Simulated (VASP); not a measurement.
# Fe3Co2 (P-6m2) in VASP: notebook, part 2 of 2

VASP 6.6.1. The steps go on from the part before.

## (3) Single point, PBE, collinear spin, ferromagnetic start

This run uses another cell than the first one, of 11.58 Å³/atom.

INCAR

```
PREC     = Accurate       # precision mode
ENCUT    = 520            # plane-wave cutoff, eV
EDIFF    = 1E-6           # SCF threshold, eV
ISMEAR   = 0              # smearing method
SIGMA    = 0.1            # smearing width, eV
LREAL    = F              # projectors in reciprocal space
LASPH    = T              # aspherical terms in the spheres
NELM     = 150            # most SCF steps
ALGO     = Normal         # electronic algorithm
ISIF     = 2              # what is computed and relaxed
LWAVE    = F              # write WAVECAR
LCHARG   = F              # write CHGCAR
ISPIN    = 2              # spin polarisation
MAGMOM   = 4 4 4 4 4 4 3 3 3 3 # initial moments
LORBIT   = 11             # projections on sites
LMAXMIX  = 4              # l up to which the mixer works
GGA      = PE             # functional
NBANDS   = 57             # bands
```

KPOINTS

```
Automatic mesh
0
Gamma
  6 6 1
```

POSCAR

```
Fe3Co2
1.0
    2.5072242500      0.0000000000      0.0000000000
   -1.2536121250      2.1713198935      0.0000000000
    0.0000000000      0.0000000000     21.2652025518
Fe Co
6 4
Direct
    0.3333333333      0.6666666667      0.0000000000
    0.3333333333      0.6666666667      0.1986389584
    0.3333333333      0.6666666667      0.3973553623
    0.3333333333      0.6666666667      0.6026446377
    0.3333333333      0.6666666667      0.8013610416
    0.6666666667      0.3333333333      0.5000000000
    0.6666666667      0.3333333333      0.0993419921
    0.6666666667      0.3333333333      0.2977749931
    0.6666666667      0.3333333333      0.7022250069
    0.6666666667      0.3333333333      0.9006580079
```

Potentials or basis: VASP PAW PBE potentials, release 64 (Fe, Co).

Run with:

```bash
cat potpaw_PBE.64/Fe/POTCAR potpaw_PBE.64/Co/POTCAR > POTCAR
mpirun -np 1 vasp_std > vasp.out
```

OUTCAR:

```text
PREC = Accurate
   ENCUT = 520
   EDIFF = 1E-6
   ISMEAR = 0
   LREAL = F
   LASPH = T
   NELM = 150
   ISIF = 2
   ISPIN = 2
   LORBIT = 11
   GGA = PE

 ion  position               nearest neighbor table
   1  0.333  0.667  0.000-   7 2.56  10 2.56   7 2.56  10 2.56   7 2.56  10 2.56
   2  0.333  0.667  0.199-   8 2.56   8 2.56   8 2.56   7 2.56   7 2.56   7 2.56
   3  0.333  0.667  0.397-   8 2.57   8 2.57   8 2.57   6 2.62   6 2.62   6 2.62
   4  0.333  0.667  0.603-   9 2.57   9 2.57   9 2.57   6 2.62   6 2.62   6 2.62
   5  0.333  0.667  0.801-   9 2.56   9 2.56   9 2.56  10 2.56  10 2.56  10 2.56
   6  0.667  0.333  0.500-   3 2.62   4 2.62   3 2.62   4 2.62   3 2.62   4 2.62
   7  0.667  0.333  0.099-   2 2.56   2 2.56   2 2.56   1 2.56   1 2.56   1 2.56
   8  0.667  0.333  0.298-   2 2.56   2 2.56   2 2.56   3 2.57   3 2.57   3 2.57
   9  0.667  0.333  0.702-   5 2.56   5 2.56   5 2.56   4 2.57   4 2.57   4 2.57
  10  0.667  0.333  0.901-   5 2.56   5 2.56   5 2.56   1 2.56   1 2.56   1 2.56

  LATTYP: Found a hexagonal cell.
 ALAT       =     2.5072242500
 C/A-ratio  =     8.4815718226

  Lattice vectors:

 A1 = (   2.5072242500,   0.0000000000,   0.0000000000)
 A2 = (  -1.2536121250,   2.1713198935,   0.0000000000)
 A3 = (   0.0000000000,   0.0000000000,  21.2652025518)

[... 1014 lines left out ...]
    -1.253612125  2.171319894  0.000000000     0.000000000  0.460549366  0.000000000
     0.000000000  0.000000000 21.265202552     0.000000000  0.000000000  0.047025181

 POSITION                                       TOTAL-FORCE (eV/Angst)
 -----------------------------------------------------------------------------------
     -0.00000      1.44755      0.00000        -0.000000     -0.000000      0.000000
     -0.00000      1.44755      4.22410         0.000000     -0.000000      0.014535
     -0.00000      1.44755      8.44984         0.000000      0.000000     -0.022493
     -0.00000      1.44755     12.81536         0.000000     -0.000000      0.022493
     -0.00000      1.44755     17.04110         0.000000      0.000000     -0.014535
      1.25361      0.72377     10.63260        -0.000000      0.000000      0.000000
      1.25361      0.72377      2.11253        -0.000000     -0.000000      0.007758
      1.25361      0.72377      6.33225        -0.000000      0.000000      0.001476
      1.25361      0.72377     14.93296        -0.000000      0.000000     -0.001476
      1.25361      0.72377     19.15267        -0.000000     -0.000000     -0.007758
 -----------------------------------------------------------------------------------
    total drift:                               -0.000001      0.000001      0.000000

  FREE ENERGIE OF THE ION-ELECTRON SYSTEM (eV)
  ---------------------------------------------------
  free  energy   TOTEN  =       -76.5083699359 eV

  energy  without entropy=      -76.4549249165  energy(sigma->0) =      -76.48164743

 total charge

# of ion       s       p       d       tot
------------------------------------------
    1        0.483   0.501   6.220   7.205
    2        0.483   0.501   6.232   7.217
    3        0.481   0.500   6.219   7.200
    4        0.481   0.500   6.219   7.200
    5        0.483   0.501   6.232   7.217
    6        0.480   0.500   6.211   7.191
    7        0.477   0.490   7.236   8.203
    8        0.476   0.489   7.245   8.210
    9        0.476   0.489   7.245   8.210
   10        0.477   0.490   7.236   8.203
--------------------------------------------------
tot          4.799   4.961  66.295  76.055

 magnetization (x)

# of ion       s       p       d       tot
------------------------------------------
    1       -0.010  -0.033   2.580   2.537
    2       -0.010  -0.031   2.573   2.532
    3       -0.012  -0.036   2.615   2.567
    4       -0.012  -0.036   2.615   2.567
    5       -0.010  -0.031   2.573   2.532
    6       -0.016  -0.044   2.628   2.568
    7       -0.021  -0.056   1.775   1.698
    8       -0.020  -0.055   1.763   1.687
    9       -0.020  -0.055   1.763   1.687
   10       -0.021  -0.056   1.775   1.698
--------------------------------------------------
tot         -0.153  -0.432  22.659  22.074
```

OSZICAR:

```text
N       E                     dE             d eps       ncg     rms          rms(c)
DAV:   1     0.705819093278E+03    0.70582E+03   -0.34892E+04  1596   0.191E+03
DAV:   2    -0.745710721362E+01   -0.71328E+03   -0.68335E+03  1596   0.409E+02
[... 41 lines left out ...]
DAV:  44    -0.765083547423E+02   -0.16648E-05   -0.17276E-05   903   0.132E-03    0.123E-01
DAV:  45    -0.765083633416E+02   -0.85993E-05   -0.78126E-05   895   0.282E-03    0.130E-01
DAV:  46    -0.765083657053E+02   -0.23637E-05   -0.25611E-05   895   0.172E-03    0.130E-01
DAV:  47    -0.765083674892E+02   -0.17839E-05   -0.73918E-06   895   0.353E-03    0.129E-01
DAV:  48    -0.765083705580E+02   -0.30688E-05   -0.96717E-06   919   0.871E-03    0.126E-01
DAV:  49    -0.765083699359E+02    0.62212E-06   -0.47612E-06   863   0.393E-03
   1 F= -.76508370E+02 E0= -.76481647E+02  d E =-.534450E-01  mag=    22.0444
```

Wall time 14 min (1 thread of Oxide Virtual Turin-like, shared host); peak memory 0.29 GiB.

What came out:

```
Free energy                                           : -76.5084 eV
Pressure                                              : -0.4 GPa
Largest force                                         : 0.022 eV/Å
Net moment                                            : 22.04 μB per cell
Site moments                                          : Fe +2.54, +2.53, +2.57 (equal values listed once); Co +1.70, +1.69 (equal values listed once) μB
Valence electrons inside the program's atomic spheres : Fe 7.21, 7.22, 7.20, 7.19 (equal values listed once); Co 8.20, 8.21 (equal values listed once)
```

Forces in eV/Å, atoms in the order of the input:
```
Fe   0.000  0.000  0.000
Fe   0.000  0.000  0.015
Fe   0.000  0.000 -0.022
Fe   0.000  0.000  0.022
Fe   0.000  0.000 -0.015
Fe   0.000  0.000  0.000
Co   0.000  0.000  0.008
Co   0.000  0.000  0.001
Co   0.000  0.000 -0.001
Co   0.000  0.000 -0.008
```

Levels at points of the mesh, in eV from the Fermi level:
Spin up:
```csv
k point,band 52,band 53,band 54,band 55,band 56,band 57
"(0.00, 0.00, 0.00)",-0.88,-0.88,-0.77,-0.77,-0.77,-0.72
"(0.50, 0.00, 0.00)",1.11,1.17,1.22,1.49,2.26,2.29
```
Spin down:
```
           k point  band 27  band 28  band 29  band 30  band 31  band 32  band 33  band 34  band 35  band 36
(0.00, 0.00, 0.00)    -0.59    -0.43    -0.13    -0.13    -0.07    -0.07     0.01     0.01     0.13     0.13
(0.50, 0.00, 0.00)    -0.13     0.06     0.08     0.32     0.39     0.41     0.72     1.24     1.24     1.25
```

Caveat: the k points lie up to 0.48 Å⁻¹ apart; the highest band isn't always empty, so the run may have too few bands.

Checking the settings:

The output of one of the VASP runs behind these results (Fe3Co2, PBE, 6×6×1 mesh) holds a warning:

```
Your highest band is occupied at some k-points! Unless you are
performing a calculation for an insulator or semiconductor, without
unoccupied bands, you have included TOO FEW BANDS!! Please increase
the parameter NBANDS in file INCAR to ensure that the highest band
is unoccupied at all k-points. It is always recommended to include
a few unoccupied bands to accelerate the convergence of
molecular-dynamics runs (even for insulators or semiconductors),
since the presence of unoccupied bands improves wavefunction
prediction and helps to suppress 'band-crossings'.
```

With 57 bands the highest one wasn't always empty. A run without an empty band can't tell whether further states should be occupied, and if they should, its results are off.

So the calculation was run again with this line in the INCAR, all else as before:

```
NBANDS = 80
```

The warning no longer appears.

|  | first run | second run |
| --- | --- | --- |
| energy per atom, σ → 0 (eV) | -7.6482 | -7.6538 |
| pressure (GPa) | -0.42 | -0.21 |
| size of the cell's net moment (μB) | 22.04 | 22.22 |
| largest force on an atom (eV/Å) | 0.022 | 0.013 |

With the change the net moment rises by 0.18 μB and the energy per atom falls by 0.0056 eV. As far as this setting goes, the second run's values are the better ones. The other settings and the input cell are as before, and weren't tested.

Both runs used VASP 6.6.1, the later one in a build with local bug fixes that don't change this comparison. The second took 5.9 min on one core of an Intel Xeon Platinum 8259CL, on a shared host.
